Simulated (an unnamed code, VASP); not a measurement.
**Si2Bi2Te in VASP and in the unnamed code**

The input INCAR:

```
SYSTEM = Si2Bi2Te
ALGO = Normal
EDIFF = 1E-6
EDIFFG = -0.04
ENCUT = 600
GGA = PE
IBRION = 2
ISIF = 3
ISMEAR = 0
LASPH = .True.
LCHARG = .False.
LREAL = .False.
LWAVE = .False.
NELM = 80
NSW = 90
PREC = Accurate
SIGMA = 0.1
```

The input KPOINTS:

```
k-points
0
Gamma
  4 4 4
  0 0 0
```

POSCAR

```
Si2Bi2Te
1.0
   -3.3460790900      3.3460790900      3.4433603300
    3.3460790900     -3.3460790900      3.4433603300
    3.3460790900      3.3460790900     -3.4433603300
Si Bi Te
2 2 1
Direct
    0.8010768000      0.8010768000      0.0000000000
    0.1989232000      0.1989232000      0.0000000000
    0.5000000000      0.0000000000      0.5000000000
    0.0000000000      0.5000000000      0.5000000000
    0.5000000000      0.5000000000      0.0000000000
```

Input for the unnamed code:

```yaml
crystal:
  lattice:
    - [-3.34607909, 3.34607909, 3.44336033]
    - [3.34607909, -3.34607909, 3.44336033]
    - [3.34607909, 3.34607909, -3.44336033]
  atoms:
    - { symbol: Si, position: [0.8010768, 0.8010768, 0.0] }
    - { symbol: Si, position: [0.1989232, 0.1989232, 0.0] }
    - { symbol: Bi, position: [0.5, 0.0, 0.5] }
    - { symbol: Bi, position: [0.0, 0.5, 0.5] }
    - { symbol: Te, position: [0.5, 0.5, 0.0] }
basis:
  ecutwfc: 420
kpoints:
  mp_grid: { grid: [4, 4, 4] }
hamiltonian:
  xc: pbe
scf:
  occupations: { method: gaussian, width: 0.1 }
  lower_state_search: "off"
output:
  forces: true
  stress: true
  eigenvalues: true
relax:
  adjacent_minimum: "off"
  f_tol: 0.04
  max_steps: 70
  cell: { stress_tol: 0.4 }
```

Alike in both runs: task relaxation of cell and atoms; functional PBE; k mesh 4 × 4 × 4; occupations gaussian, width 0.1 eV; no spin polarisation.

```csv
,VASP,unnamed code
version,VASP 6.6.1,unnamed code
potentials or method,"VASP PAW PBE potentials, release 64 (Si, Bi_d, Te), cutoff 600 eV","scalar-relativistic, plane waves, PAW"
valence electrons in the cell,44,54
```

```csv
,VASP,unnamed code,unnamed code less VASP
"gap on the k mesh at the Fermi level, each at its own relaxed structure (eV)",none,none,-
relaxed volume (Å³/atom),30.13,30.12,-0.015
relaxed cell length with the largest relative difference (Å),5.881,5.878,-0.0028
```

A gap of «none» marks a metal or a gap that the smearing closes. VASP's potentials hold 44 valence electrons a cell and the unnamed code's 54, so a difference there can come from the potentials and not from the codes.

Neither program's run includes spin-orbit coupling. Noted on VASP's run: too few bands were computed for a metal, which may touch its energy and stress.

How long it took:

|  | VASP | unnamed code |
| --- | --- | --- |
| wall time | not given | 75 s |
| run on | 1 core | 1 thread |
| processor | Intel Xeon Platinum 8259CL (Skylake/Cascade Lake) | Intel Xeon at 2.5 GHz (Skylake/Cascade Lake) |
| launch command | `mpirun -np 1 vasp_std > vasp.out` | `dft run input.yaml --threads 1 --pin off --max-ram 2560MiB --backend cpu --events-out ev --progress --plain --runs-dir out` |

Each run was timed once on a host shared with other jobs, which can slow it. The unnamed code's time covers its whole relaxation, of 8 steps. The unnamed code was a development build.

Refining the calculation:

There is a warning in the output of the VASP run above:

```
Your highest band is occupied at some k-points! Unless you are
performing a calculation for an insulator or semiconductor, without
unoccupied bands, you have included TOO FEW BANDS!! Please increase
the parameter NBANDS in file INCAR to ensure that the highest band
is unoccupied at all k-points. It is always recommended to include
a few unoccupied bands to accelerate the convergence of
molecular-dynamics runs (even for insulators or semiconductors),
since the presence of unoccupied bands improves wavefunction
prediction and helps to suppress 'band-crossings'.
```

With 26 bands the highest one wasn't always empty. A run without an empty band can't tell whether further states should be occupied, and if they should, its results are off.

So the calculation was run again with this line in the INCAR, all else as before:

```
NBANDS = 37
```

The warning no longer appears.

|  | first run | second run |
| --- | --- | --- |
| relaxed volume per atom (Å³) | 30.13 | 30.13 |
| relaxed length of the first cell vector (Å) | 5.881 | 5.881 |

Here the values hardly move, which could only be known by checking.

Both runs used VASP 6.6.1, the later one in a build with local bug fixes.
